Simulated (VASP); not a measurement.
The system is C.

```
CELL_PARAMETERS angstrom
0.00000 1.78337 1.78337
1.78337 0.00000 1.78337
1.78337 1.78337 0.00000
ATOMIC_POSITIONS crystal
C 0.00000 0.00000 0.00000
C 0.25000 0.25000 0.25000
```

This isn't the form of C at room conditions, which is graphite.

```yaml
Program: VASP 6.6.1
Task: relaxation of cell and atoms
Functional: PBE
Potentials_or_basis: VASP PAW PBE potentials, recommended
Cutoff: 200 eV
k_mesh: 14 × 14 × 14
Occupations: gaussian, width 0.02 eV
Spin: no spin polarisation
```

At the start: pressure -96.5 GPa; volume 5.67 Å³/atom.

Question: How do energy, volume and symmetry change on relaxing?

Answer: After 5 steps the energy has fallen by 289.3 meV/atom and the volume is 4.82 Å³/atom (-15.0 %); space group Fd-3m (No. 227).

The path:
```csv
step,energy change (eV),largest force (eV/Å),pressure (GPa),volume (Å³)
1,0.0000,0.0000,-96.52,11.34
2,3.3712,0.0000,546.03,6.61
3,-0.5655,0.0000,-17.87,9.87
4,-0.5777,0.0000,-4.78,9.70
5,-0.5786,0.0000,0.04,9.64
```

Final structure:
```
C
1.0
     0.00000    1.68920    1.68920
     1.68920    0.00000    1.68920
     1.68920    1.68920    0.00000
C
2
Direct
  0.00000 0.00000 0.00000
  0.25000 0.25000 0.25000
```

Caveat: the volume moved by over fifteen percent; the volume moved by -15 % from the deposited cell, more than functionals usually miss.

Run time: the PBE cell relaxation behind this (2 atoms in its input) needed 3.7 s of wall time on one MPI rank of Intel Xeon 6975P-C (Granite Rapids). Launch command: `mpirun -np 1 vasp_std > vasp.out`. The host was shared with other jobs, which can slow a run.

Refining the calculation:

A setting needs another look in the VASP run above. ENCUT = 200 eV lies below the default cutoff (ENMAX) of the C potential. An incomplete basis shows most in the stress, where it acts as a false pressure (Pulay stress), and so also in a relaxed cell. The usual choice for stresses is about 1.3 times the largest ENMAX.

The run was repeated with this line in the INCAR, and nothing else changed:

```
ENCUT = 520
```

|  | first run | second run |
| --- | --- | --- |
| relaxed volume per atom (Å³) | 4.82 | 5.70 |
| relaxed length of the first cell vector (Å) | 2.389 | 2.527 |
| gap on the k mesh (eV) | 3.82 | 4.12 |

With the change the relaxed volume per atom grows by 0.88 Å³ (18 %) and the gap rises by 0.30 eV. As far as this setting goes, the second run's values are the better ones. The other settings and the input cell are as before, and weren't tested.

Both runs used VASP 6.6.1, the later one in a build with local bug fixes that don't change this comparison. The second took 6.6 s on one core of an Intel Xeon 6975P-C, on a shared host.
